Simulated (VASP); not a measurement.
# S: relaxation of cell and atoms with r2SCAN

S:

```xyz
8
Lattice="6.0785 0.0000 0.0000 0.0000 6.0785 0.0000 0.0000 0.0000 6.0785" Properties=species:S:1:pos:R:3 pbc="T T T"
S     3.0393    3.0393    3.0393
S     0.0000    0.0000    0.0000
S     1.5196    0.0000    3.0393
S     3.0393    1.5196    0.0000
S     3.0393    4.5589    0.0000
S     4.5589    0.0000    3.0393
S     0.0000    3.0393    4.5589
S     0.0000    3.0393    1.5196
```

- Program: VASP 6.6.1
- Task: relaxation of cell and atoms
- Functional: r2SCAN
- Potentials or basis: VASP PAW PBE potentials, release 64 (S)
- Cutoff: 600 eV
- k mesh: 4 × 4 × 4
- Occupations: gaussian, width 0.1 eV
- Spin: no spin polarisation
- Dipole correction: no
- Further INCAR settings: ALGO = Normal; EDIFF = 1e-06; IBRION = 2; EDIFFG = -0.04; NSW = 90; ISIF = 3

```json
{"Relaxed volume": "16.40 Å³/atom", "Relaxed cell": "a = 5.081 Å, b = 5.081 Å, c = 5.081 Å, α = 90.00°, β = 90.00°, γ = 90.00°", "Space group after relaxing (to 0.1 Å)": "Pm-3n (No. 223)", "Energy gained by relaxing": "772.2 meV/atom", "Ionic steps": "5", "Pressure after relaxing": "-0.1 GPa"}
```

The path:
```tsv
step	energy change (eV)	largest force (eV/Å)	pressure (GPa)	volume (Å³)
1	0.0000	0.0000	-12.65	224.59
2	-5.0583	0.0000	-10.32	159.97
3	-6.1447	0.0000	-2.41	135.25
4	-6.1745	0.0000	0.84	129.60
5	-6.1779	0.0000	-0.13	131.17
```

Final structure:
```cif
data_structure
_symmetry_space_group_name_H-M 'P 1'
_symmetry_Int_Tables_number 1
_cell_length_a 5.0810
_cell_length_b 5.0810
_cell_length_c 5.0810
_cell_angle_alpha 90.000
_cell_angle_beta 90.000
_cell_angle_gamma 90.000
_cell_volume 131.17
loop_
_atom_site_label
_atom_site_type_symbol
_atom_site_fract_x
_atom_site_fract_y
_atom_site_fract_z
_atom_site_occupancy
S1 S 0.50000 0.50000 0.50000 1
S2 S 0.00000 0.00000 0.00000 1
S3 S 0.25000 0.00000 0.50000 1
S4 S 0.50000 0.25000 0.00000 1
S5 S 0.50000 0.75000 0.00000 1
S6 S 0.75000 0.00000 0.50000 1
S7 S 0.00000 0.50000 0.75000 1
S8 S 0.00000 0.50000 0.25000 1
```

Levels at points of the mesh, in eV from the Fermi level:
| k point | band 22 | band 23 | band 24 | band 25 | band 26 | band 27 |
| --- | --- | --- | --- | --- | --- | --- |
| (0.00, 0.00, 0.00) | -0.26 | -0.26 | 0.12 | 0.12 | 0.12 | 1.67 |
| (0.50, 0.00, 0.00) | -1.16 | -0.44 | -0.44 | 0.19 | 0.19 | 1.55 |
| (0.50, 0.50, 0.00) | -0.68 | -0.25 | -0.25 | 0.35 | 0.35 | 0.44 |
| (0.50, 0.50, 0.50) | -1.11 | -0.94 | -0.94 | -0.94 | -0.94 | -0.40 |

It took 33 min on 1 thread of Intel(R) Xeon(R) Platinum 8375C CPU @ 2.90GHz (Ice Lake) (shared host), peak memory 0.4 GiB.

Caveat: the volume moved by over 15 % at a fixed basis, so the end points are rough; the highest band isn't always empty, so the run may have too few bands; the PAW data sets were made with another functional, which shifts forces and pressure a little.

Follow-up:

There is a warning in the output of the VASP run above:

```
Your highest band is occupied at some k-points! Unless you are
performing a calculation for an insulator or semiconductor, without
unoccupied bands, you have included TOO FEW BANDS!! Please increase
the parameter NBANDS in file INCAR to ensure that the highest band
is unoccupied at all k-points. It is always recommended to include
a few unoccupied bands to accelerate the convergence of
molecular-dynamics runs (even for insulators or semiconductors),
since the presence of unoccupied bands improves wavefunction
prediction and helps to suppress 'band-crossings'.
```

With 29 bands the highest one wasn't always empty. A run without an empty band can't tell whether further states should be occupied, and if they should, its results are off.

So the calculation was run again with this line in the INCAR, all else as before:

```
NBANDS = 41
```

The warning no longer appears.

|  | first run | second run |
| --- | --- | --- |
| energy per atom, σ → 0 (eV) | -6.5586 | -6.5631 |
| relaxed volume per atom (Å³) | 16.40 | 16.37 |
| relaxed length of the first cell vector (Å) | 5.081 | 5.078 |

With the change the energy per atom falls by 0.0045 eV. As far as this setting goes, the second run's values are the better ones. But the second run ends far from its input cell, whose plane waves it kept, so it should be relaxed again from there. The other settings and the input cell are as before, and weren't tested.

Both runs used VASP 6.6.1, the later one in a build with local bug fixes that don't change this comparison. The second took 17 min on one core of an Intel Xeon 6975P-C, on a shared host.

The run was launched with:

```sh
cat potpaw_PBE.64/S/POTCAR > POTCAR
cp INCAR.step1 INCAR
mpirun -np 1 vasp_std > vasp.out
cp INCAR.step2 INCAR
mpirun -np 1 vasp_std > vasp.out
```
